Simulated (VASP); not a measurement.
# A VASP study of BaZnAsF (PBEsol): structure first, properties next, part 3 of 6

Wanted: the relaxed cell of BaZnAsF and its properties. The start is a computed cell from the Materials Project.

VASP 6.6.1, plane waves and PAW; the level of theory is named at each step.

So far, gap on the k-mesh (eV): step 2 (full relaxation (PBEsol)) 0.197; step 4 (single point with fields (PBEsol)) 0.197. The relaxed cell has a = 4.212, c = 9.469 Å (conventional setting).

### 5. Band structure (PBEsol)

Level of this step: PBEsol; plane waves and PAW (Ba_sv, Zn, As, F) (VASP).

Levels along the symmetry lines show where the bands peak and cross; KPOINTS_OPT computes them in the converged potential.

INCAR

```
SYSTEM = BaZnAsF
PREC = Accurate
ENCUT = 520
EDIFF = 1E-06
NELM = 100
ISMEAR = 0
SIGMA = 0.05
LREAL = .FALSE.
ALGO = Normal
GGA = PS
NBANDS = 54
LORBIT = 11
LWAVE = .FALSE.
LCHARG = .FALSE.
KPAR = 4
```

POSCAR

```
BaZnAsF
1.0
    4.2116511688      0.0000000000      0.0000000000
    0.0000000000      4.2116511688      0.0000000000
    0.0000000000      0.0000000000      9.4694780692
Ba Zn As F
2 2 2 2
Direct
    0.0000000000      0.5000000000      0.8346019592
    0.5000000000      0.0000000000      0.1653980408
    0.5000000000      0.5000000000      0.5000000000
    0.0000000000      0.0000000000      0.5000000000
    0.0000000000      0.5000000000      0.3434521217
    0.5000000000      0.0000000000      0.6565478783
    0.5000000000      0.5000000000      0.0000000000
    0.0000000000      0.0000000000      0.0000000000
```

KPOINTS

```
Automatic mesh
0
Gamma
5 5 3
0 0 0
```

KPOINTS_OPT

```
Line mode
12
Line-mode
Reciprocal
  0.00000000   0.00000000   0.00000000 GAMMA
  0.00000000   0.50000000   0.00000000 X

  0.00000000   0.50000000   0.00000000 X
  0.50000000   0.50000000   0.00000000 M

  0.50000000   0.50000000   0.00000000 M
  0.00000000   0.00000000   0.00000000 GAMMA

  0.00000000   0.00000000   0.00000000 GAMMA
  0.00000000   0.00000000   0.50000000 Z

  0.00000000   0.00000000   0.50000000 Z
  0.00000000   0.50000000   0.50000000 R

  0.00000000   0.50000000   0.50000000 R
  0.50000000   0.50000000   0.50000000 A

  0.50000000   0.50000000   0.50000000 A
  0.00000000   0.00000000   0.50000000 Z

  0.00000000   0.50000000   0.00000000 X
  0.00000000   0.50000000   0.50000000 R

  0.50000000   0.50000000   0.00000000 M
  0.50000000   0.50000000   0.50000000 A
```

Potentials, in the order of the species: Ba_sv, Zn, As and F (PBE family, release 64).

Launch:

```
mpirun -np 4 vasp_std
```

What it wrote:

```text
[... set-up lines as in an earlier step ...]
 entering main loop
       N       E                     dE             d eps       ncg     rms          rms(c)
DAV:   1     0.602278830379E+03    0.60228E+03   -0.28890E+04  1296   0.132E+03
DAV:   2     0.382735699857E+02   -0.56401E+03   -0.51651E+03  1352   0.332E+02
DAV:   3    -0.358130318951E+02   -0.74087E+02   -0.72509E+02  1484   0.129E+02
DAV:   4    -0.394626449036E+02   -0.36496E+01   -0.36242E+01  1768   0.239E+01
DAV:   5    -0.395498913729E+02   -0.87246E-01   -0.87132E-01  1754   0.368E+00    0.109E+01
DAV:   6    -0.366916918948E+02    0.28582E+01   -0.81754E+00  1662   0.326E+01    0.715E+00
DAV:   7    -0.366277461258E+02    0.63946E-01   -0.14368E+00  1476   0.638E+00    0.367E+00
DAV:   8    -0.365812161693E+02    0.46530E-01   -0.11072E-01  1586   0.184E+00    0.910E-01
DAV:   9    -0.365780567788E+02    0.31594E-02   -0.21027E-02  1794   0.791E-01    0.203E-01
DAV:  10    -0.365788444663E+02   -0.78769E-03   -0.48559E-03  1450   0.324E-01    0.111E-01
DAV:  11    -0.365791289202E+02   -0.28445E-03   -0.53641E-04  1692   0.143E-01    0.389E-02
DAV:  12    -0.365791787730E+02   -0.49853E-04   -0.11674E-04  1624   0.487E-02    0.107E-02
DAV:  13    -0.365791828403E+02   -0.40673E-05   -0.11864E-05  1496   0.159E-02    0.391E-03
DAV:  14    -0.365791830640E+02   -0.22370E-06   -0.15958E-06  1288   0.618E-03
   1 F= -.36579183E+02 E0= -.36579167E+02  d E =-.314178E-04
 Start KPOINTS_OPT (optional k-point list driver)
k-point batch [1-12\108]
       N       E                     dE             ncg
DAV:   1     0.266434374731E+04   -0.72376E+04     1296
DAV:   2    -0.398593446160E+04   -0.66503E+04     1360
DAV:   3    -0.492637833180E+04   -0.94044E+03     1476
DAV:   4    -0.497700542583E+04   -0.50627E+02     1736
DAV:   5    -0.497799786744E+04   -0.99244E+00     1772
DAV:   6    -0.497801773139E+04   -0.19864E-01     1704
DAV:   7    -0.497801798210E+04   -0.25070E-03     1750
DAV:   8    -0.497801798541E+04   -0.33173E-05     1194
DAV:   9    -0.497801798556E+04   -0.14497E-06     1032
[...]
k-point batch [97-108\108]
       N       E                     dE             ncg
DAV:   1     0.235977579025E+04   -0.24709E+05     1296
DAV:   2    -0.422024277503E+04   -0.65800E+04     1352
DAV:   3    -0.509308887397E+04   -0.87285E+03     1498
DAV:   4    -0.513879605997E+04   -0.45707E+02     1768
DAV:   5    -0.513983871170E+04   -0.10427E+01     1864
DAV:   6    -0.513985412097E+04   -0.15409E-01     1686
DAV:   7    -0.513985419289E+04   -0.71920E-04     1712
DAV:   8    -0.513985419427E+04   -0.13738E-05     1228
DAV:   9    -0.513985419436E+04   -0.91246E-07     1152
```

Elapsed: 83 s, on 4 MPI ranks of AMD EPYC 9R45, shared host; peak memory 1.3 GiB; 5.5 min of CPU time.

Parts of OUTCAR (step 5):

```text
   k-points           NKPTS =     12   k-points in BZ     NKDIM =     12   number of bands    NBANDS=     54

   NELECT =      68.0000    total number of electrons

 E-fermi :   3.1864

 k-point     1 :       0.0000    0.0000    0.0000
  band No.  band energies     occupation
    ...
     30       0.9006      2.00000
     31       0.9006      2.00000
     32       2.3938      2.00000
     33       3.0795      1.99752
     34       3.0795      1.99752
     35       3.2767      0.01064
     36       4.4934      0.00000
     37       4.9677      0.00000
     38       5.3117      0.00000
     39       6.3937      0.00000
    ...

  Total        0.0072125      0.0072125     -0.0432510      0.0000000      0.0000000     -0.0000000
  in kB        0.0687966      0.0687966     -0.4125494      0.0000000      0.0000000     -0.0000000
  external PRESSURE =      -0.0916520 kB  Pullay stress =       0.0000000 kB

 POSITION                                       TOTAL-FORCE (eV/Angst)
 -----------------------------------------------------------------------------------
      0.00000      2.10583      7.90324        -0.000000     -0.000000      0.000476
      2.10583      0.00000      1.56623        -0.000000      0.000000     -0.000476
      2.10583      2.10583      4.73474         0.000000      0.000000      0.000000
      0.00000      0.00000      4.73474        -0.000000     -0.000000      0.000000
      0.00000      2.10583      3.25231        -0.000000     -0.000000     -0.003520
      2.10583      0.00000      6.21717        -0.000000      0.000000      0.003520
      2.10583      2.10583      0.00000         0.000000      0.000000      0.000000
      0.00000      0.00000      0.00000        -0.000000     -0.000000      0.000000
 -----------------------------------------------------------------------------------
    total drift:                                0.000000      0.000000     -0.000000

  FREE ENERGIE OF THE ION-ELECTRON SYSTEM (eV)
  ---------------------------------------------------
  free  energy   TOTEN  =       -36.5791830640 eV

  energy  without entropy=      -36.5791516462  energy(sigma->0) =      -36.57916736

[... 10 parts as in an earlier step ...]

[... 6 further parts left out ...]
```

Spin-orbit coupling is off here; with elements this heavy it splits and shifts levels by tenths of an eV or more.

This step gave:

| Quantity | Value |
| --- | --- |
| bands | 54 |
| pressure | -0.009165 GPa |
| least gap on mesh and path | 0.1971 eV |
| least direct gap on mesh and path | 0.1972 eV |

The electronic bands at the labelled points (eV, zero at the valence-band top; v1 is the highest filled band, c1 the lowest empty one):

```
          point     v4     v3     v2     v1    c1    c2    c3    c4
              Γ  -2.18  -0.69   0.00   0.00  0.20  1.41  1.89  2.23
0.45 of the way  -1.85  -1.31  -0.65  -0.19  1.17  2.34  2.58  3.10
              X  -1.17  -1.17  -0.94  -0.94  1.79  1.79  2.72  2.72
0.45 of the way  -2.19  -2.19  -1.55  -1.55  2.35  2.35  3.05  3.05
              M  -2.61  -2.61  -2.51  -2.51  2.20  2.20  2.87  2.87
0.45 of the way  -3.05  -1.77  -1.43  -1.12  2.44  2.56  3.03  3.09
              Γ  -2.18  -0.69   0.00   0.00  0.20  1.41  1.89  2.23
0.45 of the way  -2.18  -0.82   0.00   0.00  0.24  1.43  1.94  2.18
              Z  -2.18  -1.00  -0.01  -0.01  0.32  1.52  1.67  2.54
0.45 of the way  -1.83  -1.12  -0.66  -0.22  1.23  2.26  2.52  3.53
              R  -1.13  -1.13  -0.93  -0.93  1.88  1.88  2.71  2.71
0.55 of the way  -2.42  -2.42  -1.79  -1.79  2.62  2.62  3.02  3.02
              A  -2.56  -2.56  -2.54  -2.54  2.39  2.39  2.95  2.95
0.45 of the way  -3.08  -1.76  -1.44  -1.10  2.61  2.85  3.14  3.49
              Z  -2.18  -1.00  -0.01  -0.01  0.32  1.52  1.67  2.54
      jump to X  -1.17  -1.17  -0.94  -0.94  1.79  1.79  2.72  2.72
0.55 of the way  -1.15  -1.15  -0.93  -0.93  1.83  1.83  2.73  2.73
              R  -1.13  -1.13  -0.93  -0.93  1.88  1.88  2.71  2.71
      jump to M  -2.61  -2.61  -2.51  -2.51  2.20  2.20  2.87  2.87
0.45 of the way  -2.58  -2.58  -2.53  -2.53  2.28  2.28  2.91  2.91
              A  -2.56  -2.56  -2.54  -2.54  2.39  2.39  2.95  2.95
```

Of the projections kept (Ba, Zn, As, F), the largest for each band there; the rest of the weight can lie on other orbitals:

```
point       v4       v3       v2       v1       c1       c2       c3       c4
    Γ  As 0.57  As 0.61  As 0.74  As 0.74  Zn 0.82  Zn 0.41  As 0.55  Ba 0.47
    X  As 0.66  As 0.66  As 0.66  As 0.66  Zn 0.46  Zn 0.46  Ba 0.62  Ba 0.62
    M  As 0.60  As 0.60  As 0.57  As 0.57  Ba 0.43  Ba 0.43  Zn 0.40  Zn 0.40
    Γ  As 0.57  As 0.61  As 0.74  As 0.74  Zn 0.82  Zn 0.41  As 0.55  Ba 0.47
    Z  As 0.56  As 0.67  As 0.74  As 0.74  Zn 0.86  Zn 0.43  Ba 0.72  As 0.51
    R  As 0.67  As 0.67  As 0.66  As 0.66  Zn 0.50  Zn 0.50  Ba 0.66  Ba 0.66
```

The path finds the gap of the mesh within 0.02 eV, so the mesh comes close to both band edges.

### 6. Total and projected DOS (PBEsol)

Here the states are counted by energy and projected on the atoms. The mesh is finer than in the run before.

INCAR, as its differences from that of step 5:

```diff
@@ -5,3 +5,3 @@
 NELM = 100
-ISMEAR = 0
+ISMEAR = -5
 SIGMA = 0.05
@@ -15 +15,2 @@
 KPAR = 4
+NEDOS = 2001
```

POSCAR is that of step 5.

KPOINTS

```
Automatic mesh
0
Gamma
8 8 4
0 0 0
```

Launch:

```
mpirun -np 4 vasp_std
```

What it wrote:

```text
[... set-up lines as in an earlier step ...]
 entering main loop
       N       E                     dE             d eps       ncg     rms          rms(c)
DAV:   1     0.605322015246E+03    0.60532E+03   -0.28689E+04  4860   0.131E+03
DAV:   2     0.397111136368E+02   -0.56561E+03   -0.51834E+03  5012   0.338E+02
DAV:   3    -0.356840003378E+02   -0.75395E+02   -0.73690E+02  5588   0.129E+02
DAV:   4    -0.394760344452E+02   -0.37920E+01   -0.37636E+01  6586   0.246E+01
DAV:   5    -0.395747028816E+02   -0.98668E-01   -0.98525E-01  6678   0.387E+00    0.109E+01
DAV:   6    -0.367281573786E+02    0.28465E+01   -0.81210E+00  6272   0.327E+01    0.713E+00
DAV:   7    -0.366638592659E+02    0.64298E-01   -0.14148E+00  5516   0.639E+00    0.366E+00
DAV:   8    -0.366172473591E+02    0.46612E-01   -0.10908E-01  5878   0.183E+00    0.905E-01
DAV:   9    -0.366141831374E+02    0.30642E-02   -0.20631E-02  6742   0.789E-01    0.203E-01
DAV:  10    -0.366149788744E+02   -0.79574E-03   -0.48489E-03  5444   0.325E-01    0.110E-01
DAV:  11    -0.366152625471E+02   -0.28367E-03   -0.51864E-04  6258   0.143E-01    0.382E-02
DAV:  12    -0.366153110007E+02   -0.48454E-04   -0.11454E-04  5924   0.486E-02    0.107E-02
DAV:  13    -0.366153151536E+02   -0.41528E-05   -0.12291E-05  5746   0.165E-02    0.389E-03
DAV:  14    -0.366153154243E+02   -0.27069E-06   -0.15841E-06  4586   0.631E-03
   1 F= -.36615315E+02 E0= -.36615315E+02  d E =0.000000E+00
```

Run time: 52 s. Hardware: 4 MPI ranks; peak memory 1.9 GiB.

OUTCAR, selected parts (step 6):

```text
   k-points           NKPTS =     45   k-points in BZ     NKDIM =     45   number of bands    NBANDS=     54

   NELECT =      68.0000    total number of electrons

 E-fermi :   3.0781

 k-point     1 :       0.0000    0.0000    0.0000
  band No.  band energies     occupation
    ...
     30       0.8952      2.00000
     31       0.8952      2.00000
     32       2.3879      2.00000
     33       3.0709      2.00000
     34       3.0709      2.00000
     35       3.2771      0.00000
     36       4.4938      0.00000
     37       4.9641      0.00000
     38       5.3104      0.00000
     39       6.3942      0.00000
    ...

  Total       -0.0441315     -0.0441315      0.0200150      0.0000000      0.0000000      0.0000000
  in kB       -0.4209485     -0.4209485      0.1909126      0.0000000      0.0000000      0.0000000
  external PRESSURE =      -0.2169948 kB  Pullay stress =       0.0000000 kB

 POSITION                                       TOTAL-FORCE (eV/Angst)
 -----------------------------------------------------------------------------------
      0.00000      2.10583      7.90324        -0.000000      0.000000      0.014642
      2.10583      0.00000      1.56623         0.000000      0.000000     -0.014642
      2.10583      2.10583      4.73474        -0.000000      0.000000      0.000000
      0.00000      0.00000      4.73474        -0.000000     -0.000000      0.000000
      0.00000      2.10583      3.25231         0.000000      0.000000      0.009996
      2.10583      0.00000      6.21717        -0.000000      0.000000     -0.009996
      2.10583      2.10583      0.00000        -0.000000      0.000000      0.000000
      0.00000      0.00000      0.00000        -0.000000     -0.000000      0.000000
 -----------------------------------------------------------------------------------
    total drift:                                0.000000      0.000000     -0.000000

  FREE ENERGIE OF THE ION-ELECTRON SYSTEM (eV)
  ---------------------------------------------------
  free  energy   TOTEN  =       -36.6153154243 eV

  energy  without entropy=      -36.6153154243  energy(sigma->0) =      -36.61531542

[... 7 parts as in an earlier step ...]

[... 9 further parts left out ...]
```

This step gave:

```
irreducible k-points           : 45
free energy (TOTEN)            : -36.62 eV
Fermi energy                   : 3.078 eV
pressure                       : -0.02170 GPa
gap on the k-mesh              : 0.2062 eV
least direct gap on the k-mesh : 0.2062 eV
```

The density of states has structure finer than the step of the table below, so its rows give means over 0.5 eV, whole bins alone (the curve runs from -12.0 to 4.25 eV). Peaks (eV: height): total -10.24: 16.6, -7.09: 42.2, -6.93: 44.2, -5.52: 20.5; As p -4.45: 1.35, -1.38: 1.52, -0.72: 1.63, 3.00: 0.786; F p -5.52: 13.0, -5.03: 8.76, -4.69: 11.2; Zn s -7.34: 0.255, -4.45: 1.93, 2.43: 0.628, 3.00: 1.32; Ba d 2.43: 1.74, 3.00: 1.44, 3.58: 1.37, 4.08: 1.50.

States under -12.0 eV and over 4.2 eV are left out. Density of states against energy, zero at the valence-band top; means over each step; 7 of 9 lines; values in states/eV/cell:

```
energy (eV)   total     As p      F p     Zn s     Ba d     Zn p     Zn d
      -11.5       0        0        0        0        0        0        0
      -11.0    1.51   0.0121  0.00696    0.143  0.00174   0.0132   0.0224
      -10.5    4.74   0.0245   0.0121    0.139   0.0117    0.120    0.298
      -10.0    1.76  0.00578  0.00458  0.00846  0.00334   0.0441    0.137
       -9.5       0        0        0        0        0        0        0
       -9.0       0        0        0        0        0        0        0
       -8.5       0        0        0        0        0        0        0
       -8.0       0        0        0        0        0        0        0
       -7.5    4.08   0.0452  0.00226   0.0595  0.00144  0.00431     3.66
       -7.0    33.3    0.202   0.0322    0.104   0.0135   0.0449     31.1
       -6.5    2.66  0.00840  0.00374  0.00307  0.00181  0.00598     2.48
       -6.0  4.8e-5        0   2.8e-5        0   2.0e-6        0        0
       -5.5    11.7   0.0631     7.57   0.0474    0.385   0.0167   0.0829
       -5.0    9.57   0.0775     6.58   0.0828    0.196   0.0168   0.0701
       -4.5    7.37    0.612     2.51    0.873   0.0733   0.0922    0.358
       -4.0    2.56    0.370    0.138    0.450   0.0199   0.0670    0.145
       -3.5   0.372   0.0678   0.0106   0.0555  0.00243   0.0325   0.0108
       -3.0    1.02    0.226   0.0169   0.0403   0.0113    0.125   0.0184
       -2.5    2.37    0.581   0.0285   0.0309   0.0436    0.287   0.0560
       -2.0    3.02    0.808   0.0369   0.0260   0.0769    0.307    0.100
       -1.5    3.98     1.16   0.0525   0.0215    0.103    0.297    0.182
       -1.0    3.57     1.15   0.0353  0.00841   0.0994    0.205    0.184
       -0.5    2.15    0.745   0.0280  0.00338   0.0646   0.0883    0.125
        0.0   0.322    0.122  0.00335   4.0e-4  0.00893  0.00818   0.0227
        0.5  0.0926  0.00208   4.9e-4   0.0337  0.00499  0.00263  0.00244
        1.0   0.263  0.00987  0.00168   0.0792   0.0159   0.0123  0.00719
        1.5   0.611   0.0269  0.00553    0.124   0.0490   0.0354   0.0184
        2.0    2.24    0.135   0.0295    0.262    0.293   0.1000   0.0562
        2.5    6.53    0.457    0.136    0.477     1.21    0.186    0.131
        3.0    4.95    0.348   0.0648    0.493    0.783    0.159    0.123
        3.5    3.72    0.120   0.0610   0.0974    0.977    0.240   0.0726
```

The gap on this mesh is 0.21 eV. In the top eV of the valence band the largest shares in the PAW spheres are As p 34 % and Zn d 6 %. The rest lies in smaller channels or between the spheres.

(Continued in part 4 of 6.)

[Lines on the potential files, build, host, timing and source positions are cut from VASP's logs without a mark.]

[Logs are printed without paths, hosts, clocks, repeated set-up lines and the standing remarks that a program may print on its own settings, such as how far it seeks lower states.]

[Hosts, paths, dates, database ids (printed as entryN), source tags and the programs' standing remarks are cut or masked in the printed files.]

[In band tables of VASP the shares of atoms and orbitals are scaled to a sum of 1 inside the atoms' spheres.]
